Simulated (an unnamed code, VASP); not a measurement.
# HfO2 in two plane-wave programs

Aim: how closely do two programs agree when they are given the same cell, functional and k mesh? The cell is taken from a series of runs on this material, whose earlier steps may have relaxed, scaled, displaced or heated it; both programs get it as it stands. Other levels of theory on this material are compared in a session of their own.

Program: the unnamed code. Level of theory: plane waves, with VASP 6.6.1 beside it; PBE. Results are calculated unless marked as measured.

## (1) Starting point

The cell holds 3 atoms: 1 Hf and 2 O. Cell: a = 3.025 Å, b = 3.025 Å, c = 28.700 Å, α = 90.0°, β = 90.0°, γ = 120.0°. Vacuum lies along c.

## (2) the unnamed code: zone-centre phonons, PBE

The unnamed code runs on its PAW soft_1 files.

Second derivatives magnify differences that forces hide, and they need a tight electronic threshold.

input.yaml

```yaml
crystal:
  lattice:
    - [3.0246007359, 0.0, 0.0]
    - [-1.512300368, 2.6193810736, 0.0]
    - [0.0, 0.0, 28.7]
  atoms:
    - { symbol: Hf, position: [0.3333333333, 0.6666666667, 0.3484320557] }
    - { symbol: O, position: [0.6666666667, 0.3333333333, 0.3896129144] }
    - { symbol: O, position: [0.6666666667, 0.3333333333, 0.307251197] }
  periodic: [true, true, false]
kpoints:
  mp_grid: { grid: [12, 12, 1] }
hamiltonian:
  xc: pbe
  pseudopotentials: { kind: paw, paw: { folder: soft_1 } }
scf:
  occupations: { method: fixed }
output:
  eigenvalues: true
phonons:
  method: dfpt
```

Run with:

```bash
> dft run input.yaml --threads 4 --pin off --max-ram 16384MiB --backend cpu --events-out ev --progress --plain --runs-dir out
```

Numbers of over 12 decimals in the logs are rounded to 6 here.

The program printed:

```text
Warning: crystal.symmetry: narrowed to the stabiliser of the run's FFT grids — unitary ops 12 → 6. A phonons.method: dfpt run fills in the rows of the dynamical matrix that it does not solve by its symmetry operations, which is exact only for operations that map its FFT grids onto themselves: filled in by any other, the frequencies could depend on the order in which like atoms are typed, or, by more than the grids' own error, on where the crystal sits among the grids' points. Excluded: 6 operations. The run can therefore solve more perturbations, solve them on more k-points, or both, and cost more. [rest of the remark cut]
Engine: dft, aarch64-unknown-linux-gnu
Pseudopotentials: kind: paw
Pseudopotential: Hf, paw, valence charge 26, recommended cutoff 420 eV (normal), soft_1/Hf.paw
Pseudopotential: O, paw, valence charge 6, recommended cutoff 420 eV (normal), soft_1/O.paw
Functional definition: PBE
  parameter kappa = 0.804
  parameter beta = 0.066725
  exchange = pbe_x(kappa = kappa, mu = beta*pi^2/3)
  correlation = pbe_c(beta = beta)
Crystal: 3 atoms, lattice volume = 227.378 Å³
Basis set: ecut = 420 eV, 4391 PW (Γ), exchange–correlation on 48×48×384 points (8 copies of the dense FFT grid, shifted against one another)
Bands: 23, of which v1, the nominal top of the filled ones, is band 19 counted from 1 (18 counted from 0)
Symmetry: 12 space group operations
k-points: 43 of 144 (irreducible under 2 space group operations, time reversal used)
Non-local potential: Hf, projectors of the file, l = 0: 3, l = 1: 2, l = 2: 2, l = 3: 3
Non-local potential: O, projectors of the file, l = 0: 2, l = 1: 2, l = 2: 1
PAW form: soft (Blöchl's): semilocal exchange-correlation on the pseudo side does not see the compensation charge
PAW one-centre angular grid: Hf, 590 points (default); XC on 64 Gauss nodes
PAW one-centre angular grid: O, 110 points (default); XC on 64 Gauss nodes
Initial density: superposition of atomic densities (neutral atoms: chi_scale 0, normalization atom)
Initial wavefunctions: pseudopotential atomic-orbital guess
Functional: x = pbe(κ = 0.804, μ = 0.219515), c = pbe(β = 0.066725)
SCF iter   1: F=—  HF=-16863.820924 eV  |F-HF|=—  |Δ(HF+E_count)|=         —  Δρ=7.59e-2  dr2=1.46e1  ethr=3.10e-3  ⟨swp⟩=7.1  Hψ=5625  notcnv=0  defer=64
preconditioner: auto → Resta (q_TF=auto, 2.025 Å⁻¹)  ε∞=1.7  [insulator: Δε(μ)=5.407 eV  Ē_g=17.931 eV  n_scr=18 (ndim 8)  ℏωp=14.8 eV  f_vac=0.805  ε∞_Penn≈1.7  vacuum switching on, ρ_ref=2.3e-2 e/Å³]
SCF iter   2: F=—  HF=-16861.262143 eV  |F-HF|=—  |Δ(HF+E_count)|=    2.56e0  Δρ=5.55e-2  dr2=5.57e0  ethr=3.10e-3  ⟨swp⟩=5.5  Hψ=3767  notcnv=0  defer=50
SCF iter   3: F=—  HF=-16860.130263 eV  |F-HF|=—  |Δ(HF+E_count)|=    1.13e0  Δρ=1.23e-2  dr2=2.82e-1  ethr=3.10e-3  ⟨swp⟩=4.2  Hψ=2978  notcnv=0  defer=66
SCF iter   4: F=—  HF=-16860.100571 eV  |F-HF|=—  |Δ(HF+E_count)|=   2.97e-2  Δρ=4.24e-3  dr2=4.79e-2  ethr=7.41e-4  ⟨swp⟩=4.0  Hψ=2623  notcnv=0  defer=81
SCF iter   5: F=—  HF=-16860.086829 eV  |F-HF|=—  |Δ(HF+E_count)|=   1.37e-2  Δρ=1.33e-3  dr2=6.65e-3  ethr=1.26e-4  ⟨swp⟩=3.1  Hψ=2328  notcnv=0  defer=86
SCF iter   6: F=—  HF=-16860.085609 eV  |F-HF|=—  |Δ(HF+E_count)|=   1.22e-3  Δρ=3.93e-4  dr2=2.31e-4  ethr=1.75e-5  ⟨swp⟩=3.3  Hψ=2261  notcnv=0  defer=86
SCF iter   7: F=—  HF=-16860.085597 eV  |F-HF|=—  |Δ(HF+E_count)|=   1.23e-5  Δρ=1.04e-4  dr2=1.72e-5  ethr=6.08e-7  ⟨swp⟩=3.8  Hψ=2671  notcnv=0  defer=86
SCF iter   8: F=—  HF=-16860.085615 eV  |F-HF|=—  |Δ(HF+E_count)|=   1.83e-5  Δρ=3.95e-5  dr2=4.73e-6  ethr=4.53e-8  ⟨swp⟩=3.2  Hψ=2374  notcnv=0  defer=84
SCF iter   9: F=—  HF=-16860.085610 eV  |F-HF|=—  |Δ(HF+E_count)|=   5.31e-6  Δρ=7.29e-6  dr2=5.21e-8  ethr=1.24e-8  ⟨swp⟩=3.7  Hψ=2253  notcnv=0  defer=84
SCF iter  10: F=—  HF=-16860.085701 eV  |F-HF|=—  |Δ(HF+E_count)|=   9.16e-5  Δρ=1.14e-6  dr2=1.39e-9  ethr=1.37e-10  ⟨swp⟩=3.9  Hψ=2569  notcnv=0  defer=82
SCF iter  11: F=-16860.085701 eV  HF=-16860.085701 eV  |F-HF|=2.91e-11  |Δ(HF+E_count)|=  4.69e-10  Δρ=9.63e-8  dr2=1.61e-11  ethr=1.00e-12  ⟨swp⟩=17.8  Hψ=12450  notcnv=0
SCF 1 converged in 11 iterations: F = -16860.085701 eV  dr2 = 1.61e-11
  greatest PAW one-centre occupation: 0.999 electrons in one spin orbital (limit 2), on the Hf atom at site 0 (counted from 0), in its partial waves of l = 0
DFPT response loops at Γ: preconditioner auto → none (the input reference at scf.mixing.eps_inf says where Resta's filter doesn't serve); β = 0.50; Broyden in place of MSR1
SCF converged after 11 iterations
Free energy (F): -16860.085701 eV
Harris-Foulkes:  -16860.085701 eV  (|F-HF|=2.91e-11)
Internal energy: -16860.085701 eV  (E = F + TS)
E sigma→0 (E₀):  -16860.085701 eV
Fermi energy:    -8.454689 eV
--- Per-component energies (eV) ---
  E_band       = -859.340710
  E_kinetic    = 746.547226
  E_local      = -109983.459119  (includes V_loc(G=0)·N_el)
  E_nonlocal   = 167.907356
  E_hartree    = 54399.790653
  E_xc         = -410.616072
  E_vxc        = -438.660125  (∫ρ·V_xc dr)
  E_paw        = -8025.505084  (= ΣΔE_a)
  E_vpaw       = -151.258068  (= ΣTr[D̂ρ^β])
  E_aug_tail   = 0.001511  (compensation charges beyond the density's cutoff)
  E_ewald      = 46245.247828
  E_smearing   = -0.000000  (= −TS)
  E_closure    = -0.000000  (closes the sum)
  Σ components = -16860.085701   (vs F -16860.085701, Δ=0.00e0)
--- Band table (eV; the first three rows and the last of 43) ---
  k-point 0: bands = [... 15 lower, -11.3234, -9.9681, -9.9681, -8.7087, -4.5215, -2.5585, -2.0754, -2.0754]
  k-point 1: bands = [... 15 lower, -11.2094, -10.1099, -10.0680, -8.6272, -4.5019, -2.6218, -2.0202, -1.7349]
  k-point 2: bands = [... 15 lower, -10.9015, -10.4176, -10.3254, -8.5169, -4.9332, -1.8340, -1.8332, -1.6894]
  k-point 42: bands = [... 15 lower, -11.3236, -10.2103, -10.0804, -8.6025, -6.2326, -1.9759, -0.5927, 0.2162]
--- Phonons (Γ-DFPT): 6 representative perturbations + reference, on 43 of 144 k-points (Σ response iterations 29) ---
  ASR residual: 6.016e-5 → 0.000e0 eV/Å²; symmetrization residual: 3.696e-6 eV/Å²
  The last average, over the group as it would stand without the narrowing to the FFT grids, took up to 1.129e-5 eV/Å² of the zone centre's force constants
  ASR residual per site (eV/Å²): 6.02e-5 4.43e-5 4.55e-5
  Γ frequencies (cm⁻¹): 0.00 0.00 0.00 14.73 14.73 401.54 401.54 580.18 687.19
  non-analytic LO–TO correction: not included (Born effective charges unavailable; polar crystals: no LO–TO splitting at Γ)
```

It took 46 s on 4 threads of Arm Neoverse V2, shared host; peak memory 1.1 GiB.

(Continued in part 2 of 2.)

[Lines on the potential files, build, host, timing and source positions are cut from VASP's logs without a mark.]

[Logs are printed without paths, hosts, clocks, repeated set-up lines and the standing remarks that a program may print on its own settings, such as how far it seeks lower states.]

[Hosts, paths, dates, database ids (printed as entryN), source tags and the programs' standing remarks are cut or masked in the printed files.]

[VASP runs that did not converge can be left out without a line of their own.]
